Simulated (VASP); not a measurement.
A run of VASP 6.6.1 is set up as follows.

INCAR

```
PREC = Accurate
ENCUT = 520
EDIFF = 1E-6
ISMEAR = -1
SIGMA = 0.05
LREAL = Auto
LASPH = T
NELM = 120
ALGO = Normal
ISIF = 2
LWAVE = F
LCHARG = T
GGA = PE
LELF = T
LVHAR = T
NBANDS = 47
GGA_COMPAT = F
```

Contents of KPOINTS:

```
Automatic mesh
0
Gamma
  2 2 2
```

POSCAR

```
MgAl6N8
1.0
   -3.1100000000     -5.3866780000      0.0000000000
    4.6650000000     -2.6933390000      0.0000000000
    0.0000000000      0.0000000000      4.9800000000
Al N Mg
6 8 1
Direct
    0.4938878044      0.6756219638     -0.0021524116
    0.2370604347      0.1587852369     -0.0006154151
    0.2443804180      0.8243616158      0.5018793952
   -0.0000915778      0.6638799763      0.0001452094
    0.0042903882      0.3729020183      0.5398125236
    0.7601107869      0.8181648474      0.4978951322
    0.5006282639      0.7781322975      0.3489221391
    0.4746691624      0.3412650977      0.9791382408
    0.1206825353      0.1134234670      0.3568322658
    0.2420096026      0.8345673451      0.8694719667
    0.0051808798      0.6543872743      0.3701339739
    0.0065573606      0.3416450901      0.8880151294
    0.8927086618      0.1090777768      0.3644127052
    0.7506364211      0.8006292699      0.8614225819
    0.7398556581      0.1548673231     -0.0039872363
```

Potentials or basis: VASP PAW PBE potentials, release 64 (Al, N, Mg_sv).

The run is started by

```sh
$ cat potpaw_PBE.64/Al/POTCAR potpaw_PBE.64/N/POTCAR potpaw_PBE.64/Mg_sv/POTCAR > POTCAR
$ mpirun -np 1 vasp_std > vasp.out
```

Task: Estimate the largest force.

Result: 0.120 eV/Å.

Task: Estimate the band gap on the k mesh.

Result: Zero (band 34 reaches 5.00 eV, above the bottom of band 35 at 4.73 eV).

Forces in eV/Å, atoms in the order of the input:
```
Al  -0.010 -0.025  0.006
Al   0.014  0.014  0.010
Al   0.015  0.001 -0.009
Al   0.008  0.024  0.017
Al  -0.008 -0.018  0.002
Al   0.001 -0.009 -0.009
N   -0.009 -0.008 -0.001
N    0.027  0.007 -0.002
N   -0.059 -0.092 -0.015
N   -0.005 -0.009  0.017
N    0.003 -0.010 -0.006
N    0.005 -0.016 -0.003
N    0.039  0.112  0.019
N   -0.018  0.023 -0.022
Mg  -0.003  0.006 -0.005
```

Caveat: the k points lie up to 0.63 Å⁻¹ apart.

Follow-up:

There is a fault in the input of the VASP run above. ENCUT = 520 eV leaves little margin over the default cutoff (ENMAX) of the Mg_sv potential. An incomplete basis shows most in the stress, where it acts as a false pressure (Pulay stress), and so also in a relaxed cell. The usual choice for stresses is about 1.3 times the largest ENMAX.

The run was repeated with this line in the INCAR, all else as before:

```
ENCUT = 650
```

|  | first run | second run |
| --- | --- | --- |
| pressure (GPa) | 18.94 | 18.99 |
| largest force on an atom (eV/Å) | 0.120 | 0.120 |

Here the values hardly move, which could only be known by checking.

Both runs used VASP 6.6.1, the later one in a build with local bug fixes that don't change this comparison. The second took 140 s on one core of an Intel Xeon Platinum 8375C, on a shared host.
